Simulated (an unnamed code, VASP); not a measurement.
# HfO2 in two plane-wave programs, part 2 of 2

Wanted: the spread between two codes on one cell, functional and k mesh. The cell is taken from a series of runs on this material, whose earlier steps may have relaxed, scaled, displaced or heated it; both programs get it as it stands.

VASP 6.6.1 and the unnamed code.

So far: Set-up; VASP: zone-centre phonons, PBE.

## Step 3: unnamed code: zone-centre phonons, PBE

Level of this step: the unnamed code beside VASP: Kohn-Sham DFT, plane waves, PBE (unnamed code).

The unnamed code runs on its PAW soft_1 files.

The same cell, functional and mesh now go to the unnamed code, which takes its cutoff from its data sets.

File input.yaml:

```yaml
crystal:
  lattice:
    - [3.274052343, 0.0, 0.0]
    - [-1.6370261715, 2.8354125023, 0.0]
    - [0.0, 0.0, 28.7]
  atoms:
    - { symbol: Hf, position: [0.3333333333, 0.6666666667, 0.3484320557] }
    - { symbol: O, position: [0.6666666667, 0.3333333333, 0.3884323138] }
    - { symbol: O, position: [0.6666666667, 0.3333333333, 0.3084317976] }
  periodic: [true, true, false]
kpoints:
  mp_grid: { grid: [12, 12, 1] }
hamiltonian:
  xc: pbe
  pseudopotentials: { kind: paw, paw: { folder: soft_1 } }
scf:
  occupations: { method: fixed }
output:
  eigenvalues: true
phonons:
  method: dfpt
```

Started as:

```sh
$ dft run input.yaml --threads 4 --pin off --max-ram 16384MiB --backend cpu --events-out ev --progress --plain --runs-dir out
```

Numbers of over 12 decimals in the logs are rounded to 6 here.

What it wrote:

```text
Warning: crystal.symmetry: narrowed to the stabiliser of the run's FFT grids — unitary ops 12 → 6. A phonons.method: dfpt run fills in the rows of the dynamical matrix that it does not solve by its symmetry operations, which is exact only for operations that map its FFT grids onto themselves: filled in by any other, the frequencies could depend on the order in which like atoms are typed, or, by more than the grids' own error, on where the crystal sits among the grids' points. Excluded: 6 operations. The run can therefore solve more perturbations, solve them on more k-points, or both, and cost more. [rest of the remark cut]
Engine: dft, aarch64-unknown-linux-gnu
Pseudopotentials: kind: paw
Pseudopotential: Hf, paw, valence charge 26, recommended cutoff 420 eV (normal), soft_1/Hf.paw
Pseudopotential: O, paw, valence charge 6, recommended cutoff 420 eV (normal), soft_1/O.paw
Functional definition: PBE
  parameter kappa = 0.804
  parameter beta = 0.066725
  exchange = pbe_x(kappa = kappa, mu = beta*pi^2/3)
  correlation = pbe_c(beta = beta)
Crystal: 3 atoms, lattice volume = 266.430 Å³
Basis set: ecut = 420 eV, 5303 PW (Γ), exchange–correlation on 48×48×384 points (8 copies of the dense FFT grid, shifted against one another)
Bands: 23, of which v1, the nominal top of the filled ones, is band 19 counted from 1 (18 counted from 0)
Symmetry: 12 space group operations
k-points: 43 of 144 (irreducible under 2 space group operations, time reversal used)
Non-local potential: Hf, projectors of the file, l = 0: 3, l = 1: 2, l = 2: 2, l = 3: 3
Non-local potential: O, projectors of the file, l = 0: 2, l = 1: 2, l = 2: 1
PAW form: soft (Blöchl's): semilocal exchange-correlation on the pseudo side does not see the compensation charge
PAW one-centre angular grid: Hf, 590 points (default); XC on 64 Gauss nodes
PAW one-centre angular grid: O, 110 points (default); XC on 64 Gauss nodes
Initial density: superposition of atomic densities (neutral atoms: chi_scale 0, normalization atom)
Initial wavefunctions: pseudopotential atomic-orbital guess
Functional: x = pbe(κ = 0.804, μ = 0.219515), c = pbe(β = 0.066725)
SCF iter   1: F=—  HF=-16864.424777 eV  |F-HF|=—  |Δ(HF+E_count)|=         —  Δρ=7.37e-2  dr2=1.76e1  ethr=3.10e-3  ⟨swp⟩=6.3  Hψ=5004  notcnv=0  defer=69
preconditioner: auto → Resta (q_TF=auto, 1.972 Å⁻¹)  ε∞=1.6  [insulator: Δε(μ)=5.340 eV  Ē_g=17.358 eV  n_scr=18 (ndim 8)  ℏωp=13.6 eV  f_vac=0.807  ε∞_Penn≈1.6  vacuum switching on, ρ_ref=2.2e-2 e/Å³]
SCF iter   2: F=—  HF=-16861.587732 eV  |F-HF|=—  |Δ(HF+E_count)|=    2.84e0  Δρ=6.33e-2  dr2=8.29e0  ethr=3.10e-3  ⟨swp⟩=5.3  Hψ=3732  notcnv=0  defer=80
SCF iter   3: F=—  HF=-16860.000416 eV  |F-HF|=—  |Δ(HF+E_count)|=    1.59e0  Δρ=1.26e-2  dr2=4.36e-1  ethr=3.10e-3  ⟨swp⟩=4.4  Hψ=2965  notcnv=0  defer=73
SCF iter   4: F=—  HF=-16859.988070 eV  |F-HF|=—  |Δ(HF+E_count)|=   1.23e-2  Δρ=7.33e-3  dr2=2.42e-1  ethr=1.15e-3  ⟨swp⟩=4.2  Hψ=2732  notcnv=0  defer=86
SCF iter   5: F=—  HF=-16859.931298 eV  |F-HF|=—  |Δ(HF+E_count)|=   5.68e-2  Δρ=3.59e-3  dr2=6.16e-2  ethr=6.36e-4  ⟨swp⟩=3.2  Hψ=2013  notcnv=0  defer=85
SCF iter   6: F=—  HF=-16859.915676 eV  |F-HF|=—  |Δ(HF+E_count)|=   1.56e-2  Δρ=7.97e-4  dr2=2.76e-3  ethr=1.62e-4  ⟨swp⟩=3.2  Hψ=1888  notcnv=0  defer=86
SCF iter   7: F=—  HF=-16859.915337 eV  |F-HF|=—  |Δ(HF+E_count)|=   3.39e-4  Δρ=2.51e-4  dr2=9.71e-5  ethr=7.27e-6  ⟨swp⟩=3.4  Hψ=2521  notcnv=0  defer=86
SCF iter   8: F=—  HF=-16859.915562 eV  |F-HF|=—  |Δ(HF+E_count)|=   2.25e-4  Δρ=4.33e-4  dr2=9.06e-4  ethr=2.55e-7  ⟨swp⟩=3.8  Hψ=2639  notcnv=0  defer=86
SCF iter   9: F=—  HF=-16859.915331 eV  |F-HF|=—  |Δ(HF+E_count)|=   2.31e-4  Δρ=7.06e-5  dr2=1.88e-5  ethr=2.55e-7  ⟨swp⟩=3.0  Hψ=2269  notcnv=0  defer=86
SCF iter  10: F=—  HF=-16859.915328 eV  |F-HF|=—  |Δ(HF+E_count)|=   3.58e-6  Δρ=9.83e-6  dr2=2.11e-7  ethr=4.96e-8  ⟨swp⟩=3.6  Hψ=2056  notcnv=0  defer=84
SCF iter  11: F=—  HF=-16859.915326 eV  |F-HF|=—  |Δ(HF+E_count)|=   2.26e-6  Δρ=5.09e-7  dr2=6.08e-10  ethr=5.56e-10  ⟨swp⟩=3.8  Hψ=2527  notcnv=0  defer=79
SCF iter  12: F=—  HF=-16859.915326 eV  |F-HF|=—  |Δ(HF+E_count)|=   1.02e-7  Δρ=3.02e-7  dr2=1.57e-10  ethr=1.00e-12  ⟨swp⟩=19.2  Hψ=17321  notcnv=2
SCF iter  13: F=-16859.915326 eV  HF=-16859.915326 eV  |F-HF|=1.09e-10  |Δ(HF+E_count)|=   2.79e-9  Δρ=8.86e-8  dr2=1.63e-11  ethr=1.00e-12  ⟨swp⟩=11.0  Hψ=10715  notcnv=2
SCF 1 converged in 13 iterations: F = -16859.915326 eV  dr2 = 1.63e-11
  Residual-converged pass: ⟨swp⟩=8.1  Hψ=1989  notcnv=2  max |occ|·‖R‖ = 5.6e-4 eV (tolerance 1.0e-8 eV)  dr2=1.63e-11  dr2_onsite=2.74e-12  max |Δocc| = 0.0e0
  greatest PAW one-centre occupation: 0.999 electrons in one spin orbital (limit 2), on the Hf atom at site 0 (counted from 0), in its partial waves of l = 0
DFPT response loops at Γ: preconditioner auto → none (the input reference at scf.mixing.eps_inf says where Resta's filter doesn't serve); β = 0.50; Broyden in place of MSR1
SCF converged after 13 iterations
Free energy (F): -16859.915326 eV
Harris-Foulkes:  -16859.915326 eV  (|F-HF|=1.09e-10)
Internal energy: -16859.915326 eV  (E = F + TS)
E sigma→0 (E₀):  -16859.915326 eV
Fermi energy:    -7.670404 eV
--- Per-component energies (eV) ---
  E_band       = -860.505034
  E_kinetic    = 733.947558
  E_local      = -95452.795486  (includes V_loc(G=0)·N_el)
  E_nonlocal   = 166.018877
  E_hartree    = 47134.777164
  E_xc         = -406.857623
  E_vxc        = -433.644697  (∫ρ·V_xc dr)
  E_paw        = -8021.617718  (= ΣΔE_a)
  E_vpaw       = -143.587703  (= ΣTr[D̂ρ^β])
  E_aug_tail   = 0.001715  (compensation charges beyond the density's cutoff)
  E_ewald      = 38986.610187
  E_smearing   = -0.000000  (= −TS)
  E_closure    = -0.000000  (closes the sum)
  Σ components = -16859.915326   (vs F -16859.915326, Δ=0.00e0)
--- Band table (eV; the first three rows and the last of 43) ---
  k-point 0: bands = [... 15 lower, -11.0206, -9.6403, -9.6403, -7.8156, -4.8021, -3.2589, -2.1925, -2.1925]
  k-point 1: bands = [... 15 lower, -10.9353, -9.7161, -9.7099, -7.7784, -4.5350, -3.5086, -2.2258, -2.1759]
  k-point 2: bands = [... 15 lower, -10.7006, -9.9125, -9.8884, -7.7136, -4.6217, -3.1304, -2.5199, -2.1155]
  k-point 42: bands = [... 15 lower, -10.8111, -10.0658, -9.6024, -7.7405, -5.9781, -3.0454, -1.9461, -0.9294]
--- Phonons (Γ-DFPT): 6 representative perturbations + reference, on 43 of 144 k-points (Σ response iterations 25) ---
  ASR residual: 1.513e-4 → 0.000e0 eV/Å²; symmetrization residual: 2.097e-5 eV/Å²
  The last average, over the group as it would stand without the narrowing to the FFT grids, took up to 2.800e-6 eV/Å² of the zone centre's force constants
  ASR residual per site (eV/Å²): 7.64e-5 8.97e-5 1.51e-4
  Γ frequencies (cm⁻¹): -294.83 -294.83 0.00 0.00 0.00 285.42 285.42 475.33 673.09
  non-analytic LO–TO correction: not included (Born effective charges unavailable; polar crystals: no LO–TO splitting at Γ)
```

The job ended after 49 s (4 threads of Arm Neoverse V2, shared host; peak memory 1.2 GiB).

## Step 4: Side by side

Known differences besides the potentials themselves: fixed occupations in the unnamed code, narrow Gaussian smearing in VASP; the unnamed code cuts the interaction across the vacuum, VASP repeats the sheet with a dipole correction (LDIPOL); the data sets hold 38 valence electrons in the unnamed code (on its PAW soft_1 files) and 22 in VASP; the cutoff is 420 eV in the unnamed code and 600 eV in VASP. Total energies have different zeros and are not compared.

Both answers:

```csv
quantity,unnamed code,VASP,difference
frequency 8 of the sorted lists (cm⁻¹),475.3,426.6,+48.7
```

That frequency is where the two lists differ most. Here are all the zone-centre modes by rising frequency (cm⁻¹; imaginary ones negative). Three are rigid translations and should lie at zero:

```csv
program,modes
unnamed code,"-294.8, -294.8, 0.0, 0.0, 0.0, 285.4, 285.4, 475.3, 673.1"
VASP,"-302.1, -302.1, -46.2, -0.2, -0.2, 277.2, 277.2, 426.6, 671.2"
```

Not compared: the zone-centre modes one by one (VASP has an acoustic mode far from zero). Where the cell holds vacuum, a pressure given here is an average over it and none of the material.

## Step 5: What came out

- difference in frequency 8 of the sorted lists (zone-centre phonons, PBE): 49 cm⁻¹

What this shows: The difference in frequency 8 of the sorted lists is 49 cm⁻¹ (zone-centre phonons, PBE). The data sets hold unlike numbers of valence electrons (38 in the unnamed code and 22 in VASP), so part of the differences may come from the potentials. What causes the difference of the zone-centre phonons, PBE pair stays open here. Such differences can come from data sets, numerical settings and the points named under the comparisons, not from the functional's error against experiment.

## Going back: the dipole correction in a response run

The run discussed here is from an earlier part, so its input isn't shown above.

The input of VASP's phonon run of HfO2 at PBE combines linear response (IBRION = 8) with the dipole correction (LDIPOL). VASP doesn't warn of that, but in this version the combination can spoil the modes that move atoms along the normal. The modes show it: a free slab can be moved in any direction at no cost, so three of them must be zero, yet only two lie within 10 cm⁻¹ of zero.

The rerun leaves the dipole correction out. Changes to INCAR:

```diff
-LDIPOL = .TRUE.
-IDIPOL = 3
-DIPOL = 0.5 0.5 0.348
-LVHAR = .TRUE.
-KPAR = 2
+KPAR = 8
```

KPAR shares the k points among the ranks. The runs of the test:

| run | LDIPOL |
| --- | --- |
| first run | on |
| rerun | off |
| finite displacements | on |

The modes in cm⁻¹, with imaginary ones negative and each column sorted, so that a row need not be the same vibration throughout:

| no. | first run | rerun | finite displacements | unnamed code, unchanged |
| --- | --- | --- | --- | --- |
| 1 | -302.1 | -302.1 | -301.9 | -294.8 |
| 2 | -302.1 | -302.1 | -301.9 | -294.8 |
| 3 | -46.2 | -0.2 | -0.1 | 0.0 |
| 4 | -0.2 | -0.2 | -0.1 | 0.0 |
| 5 | -0.2 | -0.1 | 0.0 | 0.0 |
| 6 | 277.2 | 277.2 | 277.6 | 285.4 |
| 7 | 277.2 | 277.2 | 277.6 | 285.4 |
| 8 | 426.6 | 466.5 | 472.3 | 475.3 |
| 9 | 671.2 | 670.7 | 670.9 | 673.1 |

Finite displacements (IBRION = 6) are an independent check, and do work with the dipole correction. Row by row, the rerun and that check differ by at most 5.9 cm⁻¹. Differences are taken before rounding. The first run was on 2 MPI ranks of AMD EPYC 7R43 (Zen 3), shared host. The new runs used another build of VASP 6.6.1, on 8 MPI ranks of AMD EPYC (Zen 5) in a virtual machine, shared host.

Row by row, the first run and the rerun differ most at no. 3 (-46.2 against -0.2 cm⁻¹) and no. 8 (426.6 against 466.5 cm⁻¹). Row by row, the rerun and the unnamed code differ most at no. 6 (277.2 against 285.4 cm⁻¹), no. 7 (277.2 against 285.4 cm⁻¹) and no. 8 (466.5 against 475.3 cm⁻¹). The new values replace the first ones. The other numbers above are still those of the first settings.

[Lines on the potential files, build, host, timing and source positions are cut from VASP's logs without a mark.]

[Logs are printed without paths, hosts, clocks, repeated set-up lines and the standing remarks that a program may print on its own settings, such as how far it seeks lower states.]

[Hosts, paths, dates, database ids (printed as entryN), source tags and the programs' standing remarks are cut or masked in the printed files.]

[VASP runs that did not converge can be left out without a line of their own.]
